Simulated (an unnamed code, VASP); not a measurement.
# Ti2NO2 in two plane-wave programs, part 2 of 2

One calculation is typed for both programs; each brings its own data sets. How far apart do they land? The cell is taken from a series of runs on this material, whose earlier steps may have relaxed, scaled, displaced or heated it; both programs get it as it stands.

VASP 6.6.1 and the unnamed code.

So far: Set-up; VASP: zone-centre phonons, PBEsol.

### 2. VASP: zone-centre phonons, PBEsol (continued)

Level of this step: PBEsol, no spin polarisation; plane waves and PAW (N, Ti_sv, O) (VASP).

Numbers of over 12 decimals in the logs are rounded to 6 here.

Parts of OUTCAR (step 2):

```text
ion  position               nearest neighbor table
   1  0.000  0.000  0.307-   2 2.06   3 2.06   3 2.16   2 2.16   3 2.16   2 2.16
   2  0.319  0.637  0.345-   4 1.91   4 1.91   4 2.04   1 2.06   1 2.16   1 2.16
   3  0.681  0.363  0.268-   5 1.91   5 1.91   5 2.04   1 2.06   1 2.16   1 2.16
   4  0.673  0.346  0.374-   2 1.91   2 1.91   2 2.04
   5  0.327  0.654  0.240-   3 1.91   3 1.91   3 2.04

  LATTYP: Found a base centered orthorhombic cell.
 ALAT       =     2.9844070959
 B/A-ratio  =     1.7198470751
 C/A-ratio  =    10.9234427315

 Subroutine GETGRP returns: Found  2 space group operations
 (whereof  1 operations were pure point group operations)

The static configuration has the point symmetry C_1 .
 The point group associated with its full space group is S_2 .

 Found    100 irreducible k-points:

   k-points           NKPTS =    100   k-points in BZ     NKDIM =    100   number of bands    NBANDS=     26

   dimension x,y,z NGX =    24 NGY =   24 NGZ =  270
   dimension x,y,z NGXF=    48 NGYF=   48 NGZF=  540

   ENCUT  =  600.0 eV  44.10 Ry    6.64 a.u.   5.96  5.93 65.11*2*pi/ulx,y,z

   NELECT =      41.0000    total number of electrons

 k-points in reciprocal lattice and weights: Automatic mesh
   0.00000000  0.00000000  0.00000000       0.005
   0.07142857  0.00000000  0.00000000       0.010
   0.14285714  0.00000000  0.00000000       0.010
   0.21428571  0.00000000  0.00000000       0.010
   0.28571429  0.00000000  0.00000000       0.010
   0.35714286  0.00000000  0.00000000       0.010
   0.42857143  0.00000000  0.00000000       0.010
   0.50000000  0.00000000  0.00000000       0.005
   0.00000000  0.07142857  0.00000000       0.010
[...]
-----------------------------------------------------------------------------------
    total drift:                                0.000000     -0.000002     -0.000087

 Eigenvectors and eigenvalues of the dynamical matrix
 ----------------------------------------------------
[... 32 lines left out ...]

   5 f  =   14.646978 THz    92.029675 2PiTHz  488.570586 cm-1    60.575005 meV
             X         Y         Z           dx          dy          dz
      0.000000  0.000000 10.000000     0.678904   -0.002245   -0.000094
     -0.000039  1.635559 11.255385     0.109981   -0.000112   -0.000491
      1.492257  0.930812  8.744615     0.109981   -0.000112   -0.000491
      1.492202  0.887758 12.186528    -0.507390    0.000865    0.000011
      0.000016  1.678613  7.813472    -0.507390    0.000865    0.000011

   6 f  =   11.435873 THz    71.853709 2PiTHz  381.459660 cm-1    47.294949 meV
             X         Y         Z           dx          dy          dz
      0.000000  0.000000 10.000000     0.663136   -0.000182    0.001601
     -0.000039  1.635559 11.255385    -0.388119    0.007995    0.000698
      1.492257  0.930812  8.744615    -0.388119    0.007995    0.000698
      1.492202  0.887758 12.186528     0.359495   -0.013494   -0.002196
      0.000016  1.678613  7.813472     0.359495   -0.013494   -0.002196

   7 f  =   11.312051 THz    71.075714 2PiTHz  377.329411 cm-1    46.782863 meV
             X         Y         Z           dx          dy          dz
      0.000000  0.000000 10.000000    -0.014265   -0.067776    0.062368
     -0.000039  1.635559 11.255385     0.008714    0.361775    0.008773
      1.492257  0.930812  8.744615     0.008714    0.361775    0.008773
      1.492202  0.887758 12.186528    -0.008615   -0.595091   -0.102052
      0.000016  1.678613  7.813472    -0.008615   -0.595091   -0.102052

   8 f  =   10.931292 THz    68.683336 2PiTHz  364.628668 cm-1    45.208173 meV
             X         Y         Z           dx          dy          dz
      0.000000  0.000000 10.000000    -0.000000    0.000000    0.000000
     -0.000039  1.635559 11.255385     0.155600    0.001342    0.000448
      1.492257  0.930812  8.744615    -0.155600   -0.001342   -0.000448
      1.492202  0.887758 12.186528    -0.689770   -0.002022   -0.000245
      0.000016  1.678613  7.813472     0.689770    0.002022    0.000245

   9 f  =    9.201312 THz    57.813548 2PiTHz  306.922732 cm-1    38.053552 meV
             X         Y         Z           dx          dy          dz
      0.000000  0.000000 10.000000     0.000000   -0.000000    0.000000
     -0.000039  1.635559 11.255385     0.000140    0.159889    0.339868
      1.492257  0.930812  8.744615    -0.000140   -0.159889   -0.339868
      1.492202  0.887758 12.186528     0.002048   -0.538388    0.262792
      0.000016  1.678613  7.813472    -0.002048    0.538388   -0.262792

  10 f  =    8.708833 THz    54.719213 2PiTHz  290.495406 cm-1    36.016824 meV
             X         Y         Z           dx          dy          dz
      0.000000  0.000000 10.000000     0.000000   -0.000000    0.000000
     -0.000039  1.635559 11.255385    -0.000772   -0.054085    0.464508
      1.492257  0.930812  8.744615     0.000772    0.054085   -0.464508
      1.492202  0.887758 12.186528    -0.001347    0.429233    0.311551
      0.000016  1.678613  7.813472     0.001347   -0.429233   -0.311551

  11 f  =    4.758877 THz    29.900905 2PiTHz  158.739045 cm-1    19.681124 meV
             X         Y         Z           dx          dy          dz
      0.000000  0.000000 10.000000     0.000000   -0.000000    0.000000
     -0.000039  1.635559 11.255385     0.003192    0.685731   -0.063680
      1.492257  0.930812  8.744615    -0.003192   -0.685731    0.063680
      1.492202  0.887758 12.186528     0.001546    0.160187   -0.006693
      0.000016  1.678613  7.813472    -0.001546   -0.160187    0.006693

  12 f  =    2.660337 THz    16.715393 2PiTHz   88.739304 cm-1    11.002267 meV
             X         Y         Z           dx          dy          dz
      0.000000  0.000000 10.000000     0.000000   -0.000000    0.000000
     -0.000039  1.635559 11.255385     0.689766   -0.003569    0.000647
      1.492257  0.930812  8.744615    -0.689766    0.003569   -0.000647
      1.492202  0.887758 12.186528     0.155592    0.000304    0.000379
      0.000016  1.678613  7.813472    -0.155592   -0.000304   -0.000379

  13 f/i=    0.008581 THz     0.053919 2PiTHz    0.286246 cm-1     0.035490 meV
             X         Y         Z           dx          dy          dz
      0.000000  0.000000 10.000000     0.052856    0.309616    0.000063
     -0.000039  1.635559 11.255385     0.097484    0.573196    0.000008
      1.492257  0.930812  8.744615     0.097484    0.573196    0.000008
      1.492202  0.887758 12.186528     0.056245    0.330834   -0.000105
      0.000016  1.678613  7.813472     0.056245    0.330834   -0.000105

  14 f/i=    0.014756 THz     0.092717 2PiTHz    0.492220 cm-1     0.061028 meV
             X         Y         Z           dx          dy          dz
      0.000000  0.000000 10.000000     0.310390   -0.052890   -0.000120
     -0.000039  1.635559 11.255385     0.572440   -0.097410   -0.000099
      1.492257  0.930812  8.744615     0.572440   -0.097410   -0.000099
      1.492202  0.887758 12.186528     0.331780   -0.056356   -0.000002
      0.000016  1.678613  7.813472     0.331780   -0.056356   -0.000002

  15 f/i=   17.374608 THz   109.167883 2PiTHz  579.554548 cm-1    71.855574 meV
             X         Y         Z           dx          dy          dz
      0.000000  0.000000 10.000000    -0.000079   -0.056969    0.636246
     -0.000039  1.635559 11.255385     0.000230    0.030398    0.228523
      1.492257  0.930812  8.744615     0.000230    0.030398    0.228523
      1.492202  0.887758 12.186528    -0.000197   -0.025948    0.492090
      0.000016  1.678613  7.813472    -0.000197   -0.025948    0.492090

 ELASTIC MODULI CONTR FROM IONIC RELAXATION (kBar)
 Direction    XX          YY          ZZ          XY          YZ          ZX
 --------------------------------------------------------------------------------
 XX        -542.4391   -320.4806   -521.5581     11.1455     60.1305     -0.0904
 YY        -320.4806   -307.7690   -533.3139     -6.6587    -57.0460     -0.0732
 ZZ        -521.5581   -533.3139  -1017.0856     -1.6065    -13.2844     -0.1460
 XY          11.1455     -6.6587     -1.6065   -311.1136    -31.1637     13.4629
 YZ          60.1305    -57.0460    -13.2844    -31.1637   -288.7394     -0.3640
 ZX          -0.0904     -0.0732     -0.1460     13.4629     -0.3640   -346.8409
 --------------------------------------------------------------------------------

 vacuum level on the upper side and lower side of the slab         2.829         2.829
```

This run has no spin polarisation, so a moment on Ti, if there is one, isn't seen. Its electron count is odd, so without a moment it is a metal by construction. Energies printed during the response cycles are not total energies of the cell. The PAW data sets were made with PBE, which is usual practice but a small mismatch for other functionals.

### 3. The unnamed code: zone-centre phonons, PBEsol

The unnamed code runs on its PAW soft_1 files.

The same cell, functional, mesh and smearing now go to the unnamed code, which takes its cutoff from its data sets.

File input.yaml:

```yaml
crystal:
  lattice:
    - [2.9844070959, 1.71087e-05, 0.0]
    - [-1.4921887005, 2.566353353, 0.0]
    - [0.0, 0.0, 32.6]
  atoms:
    - { symbol: "N", position: [0.0, 0.0, 0.3067484663] }
    - { symbol: Ti, position: [0.3186369757, 0.6373062886, 0.3452572157] }
    - { symbol: Ti, position: [0.6813630243, 0.3626937114, 0.2682397169] }
    - { symbol: O, position: [0.6729565196, 0.3459174526, 0.3738198699] }
    - { symbol: O, position: [0.3270434804, 0.6540825474, 0.2396770626] }
  periodic: [true, true, false]
kpoints:
  mp_grid: { grid: [14, 14, 1] }
hamiltonian:
  xc: pbesol
  pseudopotentials: { kind: paw, paw: { folder: soft_1 }, xc_functional: pbe }
scf:
  occupations: { method: methfessel_paxton, width: 0.2 }
output:
  eigenvalues: true
phonons:
  method: dfpt
```

Run with:

```console
$ dft run input.yaml --threads 4 --pin off --max-ram 16384MiB --backend cpu --events-out ev --progress --plain --runs-dir out
```

The program printed:

```text
Warning: crystal.symmetry: narrowed to the stabiliser of the run's FFT grids — unitary ops 2 → 1. A phonons.method: dfpt run fills in the rows of the dynamical matrix that it does not solve by its symmetry operations, which is exact only for operations that map its FFT grids onto themselves: filled in by any other, the frequencies could depend on the order in which like atoms are typed, or, by more than the grids' own error, on where the crystal sits among the grids' points. Excluded: 1 operation. The run can therefore solve more perturbations, solve them on more k-points, or both, and cost more. [rest of the remark cut]
Engine: dft, aarch64-unknown-linux-gnu
Pseudopotentials: kind: paw
Pseudopotential: N, paw, valence charge 5, recommended cutoff 420 eV (normal), soft_1/N.paw
Pseudopotential: Ti, paw, valence charge 12, recommended cutoff 420 eV (normal), soft_1/Ti.paw
Pseudopotential: O, paw, valence charge 6, recommended cutoff 420 eV (normal), soft_1/O.paw
Functional definition: PBEsol
  exchange = pbesol_x
  correlation = pbesol_c
Crystal: 5 atoms, lattice volume = 249.686 Å³
Basis set: ecut = 420 eV, 4753 PW (Γ), exchange–correlation on 40×40×450 points (8 copies of the dense FFT grid, shifted against one another)
Bands: 26, of which v1, the nominal top of the filled ones, is band 21 counted from 1 (20 counted from 0)
Symmetry: 2 space group operations
k-points: 100 of 196 (irreducible under 1 space group operation, time reversal used)
Non-local potential: N, projectors of the file, l = 0: 2, l = 1: 2, l = 2: 1
Non-local potential: Ti, projectors of the file, l = 0: 3, l = 1: 2, l = 2: 3, l = 3: 1
Non-local potential: O, projectors of the file, l = 0: 2, l = 1: 2, l = 2: 1
PAW form: soft (Blöchl's): semilocal exchange-correlation on the pseudo side does not see the compensation charge
PAW frozen core: N, regenerated for the run's functional, and the local potential with it (the file was generated under x = pbe(κ = 0.804, μ = 0.219515), c = pbe(β = 0.066725))
PAW frozen core: Ti, regenerated for the run's functional, and the local potential with it (the file was generated under x = pbe(κ = 0.804, μ = 0.219515), c = pbe(β = 0.066725))
PAW frozen core: O, regenerated for the run's functional, and the local potential with it (the file was generated under x = pbe(κ = 0.804, μ = 0.219515), c = pbe(β = 0.066725))
PAW one-centre angular grid: N, 110 points (default); XC on 64 Gauss nodes
PAW one-centre angular grid: Ti, 590 points (default); XC on 64 Gauss nodes
PAW one-centre angular grid: O, 110 points (default); XC on 64 Gauss nodes
Initial density: superposition of atomic densities (neutral atoms: chi_scale 0, normalization atom)
Initial wavefunctions: pseudopotential atomic-orbital guess
Functional: x = pbesol(κ = 0.804, μ = 0.123457), c = pbesol(β = 0.046)
SCF iter   1: F=—  HF=-6461.488978 eV  |F-HF|=—  |Δ(HF+E_count)|=         —  Δρ=9.45e-2  dr2=2.46e1  ethr=3.10e-3  ⟨swp⟩=9.6  Hψ=18196  notcnv=0
preconditioner: auto → LDOS  [metal: Δε(μ)=0.043 eV  Ē_g=11.896 eV  σ=0.200 eV  W_gap=0.18  n_scr=20 (ndim 8)  ℏωp=11.7 eV  f_vac=0.760  D(μ)=1.37/eV (n_scr^D=10)  β→1.0]
SCF iter   2: F=—  HF=-6463.660364 eV  |F-HF|=—  |Δ(HF+E_count)|=    2.17e0  S|Δr|=    0.00e0  Δρ=1.47e-1  dr2=5.35e1  ethr=3.10e-3  ⟨swp⟩=6.9  Hψ=9624  notcnv=0  defer=78
SCF iter   3: F=—  HF=-6455.797266 eV  |F-HF|=—  |Δ(HF+E_count)|=    7.86e0  S|Δr|=    0.00e0  Δρ=3.03e-2  dr2=1.49e0  ethr=3.10e-3  ⟨swp⟩=5.2  Hψ=8535  notcnv=0
SCF iter   4: F=—  HF=-6455.469673 eV  |F-HF|=—  |Δ(HF+E_count)|=   3.28e-1  S|Δr|=    0.00e0  Δρ=5.03e-3  dr2=5.36e-2  ethr=3.10e-3  ⟨swp⟩=3.0  Hψ=5813  notcnv=0  defer=32
SCF iter   5: F=—  HF=-6455.465180 eV  |F-HF|=—  |Δ(HF+E_count)|=   4.49e-3  S|Δr|=    0.00e0  Δρ=1.92e-3  dr2=8.20e-3  ethr=1.31e-4  ⟨swp⟩=3.2  Hψ=5461  notcnv=0  defer=32
SCF iter   6: F=—  HF=-6455.465114 eV  |F-HF|=—  |Δ(HF+E_count)|=   6.59e-5  S|Δr|=    0.00e0  Δρ=1.22e-3  dr2=4.23e-3  ethr=2.00e-5  ⟨swp⟩=2.9  Hψ=4873  notcnv=0  defer=32
SCF iter   7: F=—  HF=-6455.464468 eV  |F-HF|=—  |Δ(HF+E_count)|=   6.46e-4  S|Δr|=    0.00e0  Δρ=4.95e-4  dr2=7.45e-4  ethr=1.03e-5  ⟨swp⟩=3.0  Hψ=4332  notcnv=0  defer=32
SCF iter   8: F=—  HF=-6455.464367 eV  |F-HF|=—  |Δ(HF+E_count)|=   1.02e-4  S|Δr|=    0.00e0  Δρ=2.26e-4  dr2=1.68e-4  ethr=1.82e-6  ⟨swp⟩=2.6  Hψ=4816  notcnv=0  defer=32
SCF iter   9: F=—  HF=-6455.464335 eV  |F-HF|=—  |Δ(HF+E_count)|=   3.16e-5  S|Δr|=    0.00e0  Δρ=5.07e-5  dr2=6.62e-6  ethr=4.09e-7  ⟨swp⟩=3.1  Hψ=4845  notcnv=0  defer=32
SCF iter  10: F=—  HF=-6455.464314 eV  |F-HF|=—  |Δ(HF+E_count)|=   2.14e-5  S|Δr|=    0.00e0  Δρ=9.13e-6  dr2=2.64e-7  ethr=1.62e-8  ⟨swp⟩=3.4  Hψ=5714  notcnv=0  defer=33
SCF iter  11: F=—  HF=-6455.464306 eV  |F-HF|=—  |Δ(HF+E_count)|=   7.90e-6  S|Δr|=    0.00e0  Δρ=1.26e-6  dr2=3.68e-9  ethr=6.43e-10  ⟨swp⟩=3.5  Hψ=5251  notcnv=0  defer=35
SCF iter  12: F=—  HF=-6455.464306 eV  |F-HF|=—  |Δ(HF+E_count)|=   1.67e-8  S|Δr|=    0.00e0  Δρ=2.96e-7  dr2=1.37e-10  ethr=8.98e-12  ⟨swp⟩=3.6  Hψ=6300  notcnv=0  defer=36
SCF iter  13: F=—  HF=-6455.464306 eV  |F-HF|=—  |Δ(HF+E_count)|=  8.13e-10  S|Δr|=    0.00e0  Δρ=7.80e-8  dr2=1.24e-11  ethr=1.00e-12  ⟨swp⟩=3.5  Hψ=5362  notcnv=0  defer=36
SCF iter  14: F=-6455.464306 eV  HF=-6455.464306 eV  |F-HF|=9.09e-13  |Δ(HF+E_count)|=  5.46e-11  S|Δr|=    0.00e0  Δρ=1.78e-8  dr2=4.23e-13  ethr=1.00e-12  ⟨swp⟩=15.2  Hψ=21820  notcnv=0
SCF 1 converged in 14 iterations: F = -6455.464306 eV  dr2 = 4.23e-13
  greatest PAW one-centre occupation: 0.998 electrons in one spin orbital (limit 2), on the Ti atom at site 2 (counted from 0), in its partial waves of l = 0
DFPT response loops at Γ: preconditioner auto → none (partly filled bands, converged f_vac=0.778); β = 0.50; Broyden in place of MSR1
SCF converged after 14 iterations
Stability not checked: this state was not tested for a lower state beside it, because cold or Methfessel-Paxton smearing, or corrected tetrahedra, fill the levels in a way that the test cannot read (fill_not_monotonic; see scf.lower_state_search)
Free energy (F): -6455.464306 eV
Harris-Foulkes:  -6455.464306 eV  (|F-HF|=9.09e-13)
Internal energy: -6455.463297 eV  (E = F + TS)
E sigma→0 (E₀):  -6455.464054 eV
Entropy (-TS):   -0.001009 eV (-0.202 meV/atom)
Fermi energy:    -5.627426 eV
Step filling:    the computed levels leave a gap of 0.0042 eV = 0.0 smearing widths at the electron count; against every level under it full and every level over it empty, smearing changes F+E_penalty+E_count by +0.080 meV and its σ→0 estimate by +0.332 meV
--- Per-component energies (eV) ---
  E_band       = -1070.511429
  E_kinetic    = 1026.385639
  E_local      = -127987.460523  (includes V_loc(G=0)·N_el)
  E_nonlocal   = 260.607126
  E_hartree    = 63314.165217
  E_xc         = -433.199996
  E_vxc        = -549.608985  (∫ρ·V_xc dr)
  E_paw        = -2468.445797  (= ΣΔE_a)
  E_vpaw       = -448.767333  (= ΣTr[D̂ρ^β])
  E_aug_tail   = 0.002221  (compensation charges beyond the density's cutoff)
  E_ewald      = 59832.105373
  E_core_change = 0.377444  (= ΣΔE_core)
  E_smearing   = -0.001009  (= −TS)
  E_closure    = 0.000000  (closes the sum)
  Σ components = -6455.464306   (vs F -6455.464306, Δ=0.00e0)
--- Band table (eV; the first three rows and the last of 100) ---
  k-point 0: bands = [... 17 lower, -8.5070, -8.1057, -7.9637, -5.7603, -5.4258, -4.8409, -4.6032, -4.4355, ... 1 higher]
  k-point 1: bands = [... 17 lower, -8.4787, -8.3488, -8.1418, -5.5962, -5.2783, -4.9677, -4.5405, -4.3216, ... 1 higher]
  k-point 2: bands = [... 17 lower, -9.2899, -8.5134, -8.1907, -5.2843, -5.2825, -4.8564, -4.3306, -4.1379, ... 1 higher]
  k-point 99: bands = [... 17 lower, -10.0530, -9.1987, -9.0124, -6.1950, -4.5460, -4.0006, -3.9167, -3.6184, ... 1 higher]
--- Phonons (Γ-DFPT): 15 representative perturbations + reference, on 100 of 196 k-points (Σ response iterations 92) ---
  ASR residual: 4.352e-5 → 0.000e0 eV/Å²; symmetrization residual: 9.167e-6 eV/Å²
  The last average, over the group as it would stand without the narrowing to the FFT grids, took up to 4.050e-6 eV/Å² of the zone centre's force constants
  ASR residual per site (eV/Å²): 1.62e-5 4.35e-5 4.35e-5 2.22e-5 2.48e-5
  Γ frequencies (cm⁻¹): 0.00 0.00 0.00 84.75 156.95 286.21 302.59 358.98 370.23 377.07 485.62 531.70 592.04 603.94 659.31
  non-analytic LO–TO correction: not included (Born effective charges unavailable; polar crystals: no LO–TO splitting at Γ)
```

Wall time 6.4 min (4 threads of Arm Neoverse V1, shared host); peak memory 2.4 GiB.

The column dr2 measures how far the density is from self-consistency, as an energy; F and HF (Harris–Foulkes) agree once it is small.

### 4. Differences

Known differences besides the potentials themselves: the unnamed code cuts the interaction across the vacuum, VASP repeats the sheet with a dipole correction (LDIPOL); the cutoff is 420 eV in the unnamed code and 600 eV in VASP; the unnamed code makes its cores anew for this functional, VASP keeps those of its PBE data sets. Total energies have different zeros and are not compared.

The two programs side by side:

```
                              quantity  unnamed   VASP  difference
frequency 1 of the sorted lists (cm⁻¹)     0.0  -579.6      +579.6
```

That frequency is where the two lists differ most. Here are all the zone-centre modes by rising frequency (cm⁻¹; imaginary ones negative). Three are rigid translations and should lie at zero:

```
program                                                                                                  modes
 unnamed      0.0, 0.0, 0.0, 84.8, 156.9, 286.2, 302.6, 359.0, 370.2, 377.1, 485.6, 531.7, 592.0, 603.9, 659.3
   VASP  -579.6, -0.5, -0.3, 88.7, 158.7, 290.5, 306.9, 364.6, 377.3, 381.5, 488.6, 546.7, 592.9, 611.3, 777.3
```

Not compared: the zone-centre modes one by one (VASP has an acoustic mode far from zero). Where the cell holds vacuum, a pressure given here is an average over it and none of the material.

### 5. Summary of results

| Property | Result |
| --- | --- |
| difference in frequency 1 of the sorted lists (zone-centre phonons, PBEsol) | 580 cm⁻¹ |

What this shows: The difference in frequency 1 of the sorted lists is 580 cm⁻¹ (zone-centre phonons, PBEsol). What causes the difference of the zone-centre phonons, PBEsol pair stays open here. How closely two codes agree says nothing of how well the functional describes the real material.

### A fault in the set-up: the dipole correction in a response run

The input of VASP's phonon run of Ti2NO2 at PBEsol combines linear response (IBRION = 8) with the dipole correction (LDIPOL). VASP doesn't warn of that, but in this version the combination can spoil the modes that move atoms along the normal. The modes show it: a free slab can be moved in any direction at no cost, so three of them must be zero, yet only two lie within 10 cm⁻¹ of zero.

The rerun leaves the dipole correction out. Changes to INCAR:

```diff
-LDIPOL = .TRUE.
-IDIPOL = 3
-DIPOL = 0.5 0.5 0.307
-LVHAR = .TRUE.
-KPAR = 2
+KPAR = 16
```

KPAR shares the k points among the ranks. Before and after:

| run | LDIPOL |
| --- | --- |
| first run | on |
| rerun | off |
| finite displacements | on |

The modes in cm⁻¹, with imaginary ones negative and each column sorted, so that a row need not be the same vibration throughout:

| no. | first run | rerun | finite displacements | unnamed code, unchanged |
| --- | --- | --- | --- | --- |
| 1 | -579.6 | -0.3 | -0.2 | 0.0 |
| 2 | -0.5 | -0.2 | -0.1 | 0.0 |
| 3 | -0.3 | -0.2 | -0.1 | 0.0 |
| 4 | 88.7 | 87.6 | 88.2 | 84.8 |
| 5 | 158.7 | 158.3 | 158.2 | 156.9 |
| 6 | 290.5 | 287.5 | 287.2 | 286.2 |
| 7 | 306.9 | 305.8 | 305.5 | 302.6 |
| 8 | 364.6 | 364.6 | 365.0 | 359.0 |
| 9 | 377.3 | 373.9 | 373.4 | 370.2 |
| 10 | 381.5 | 381.2 | 381.7 | 377.1 |
| 11 | 488.6 | 488.6 | 488.5 | 485.6 |
| 12 | 546.7 | 535.0 | 532.9 | 531.7 |
| 13 | 592.9 | 592.7 | 592.5 | 592.0 |
| 14 | 611.3 | 610.4 | 603.9 | 603.9 |
| 15 | 777.3 | 662.1 | 660.0 | 659.3 |

Finite displacements (IBRION = 6) are an independent check, and do work with the dipole correction. Row by row, the rerun and that check differ by at most 6.5 cm⁻¹. The first run was on 2 MPI ranks of Intel Xeon 6975P-C (Granite Rapids), shared host. The new runs used another build of VASP 6.6.1, on 16 MPI ranks of AMD EPYC (Zen 3) in a virtual machine, shared host.

Row by row, the first run and the rerun differ most at no. 1 (-579.6 against -0.3 cm⁻¹), no. 12 (546.7 against 535.0 cm⁻¹) and no. 15 (777.3 against 662.1 cm⁻¹). Row by row, the rerun and the unnamed code differ by at most 6.5 cm⁻¹. These values supersede the first ones. Other numbers and conclusions above still rest on the first settings, and may be off too.

[Lines on the potential files, build, host, timing and source positions are cut from VASP's logs without a mark.]

[Logs are printed without paths, hosts, clocks, repeated set-up lines and the standing remarks that a program may print on its own settings, such as how far it seeks lower states.]

[Hosts, paths, dates, database ids (printed as entryN), source tags and the programs' standing remarks are cut or masked in the printed files.]

[VASP runs that did not converge can be left out without a line of their own.]
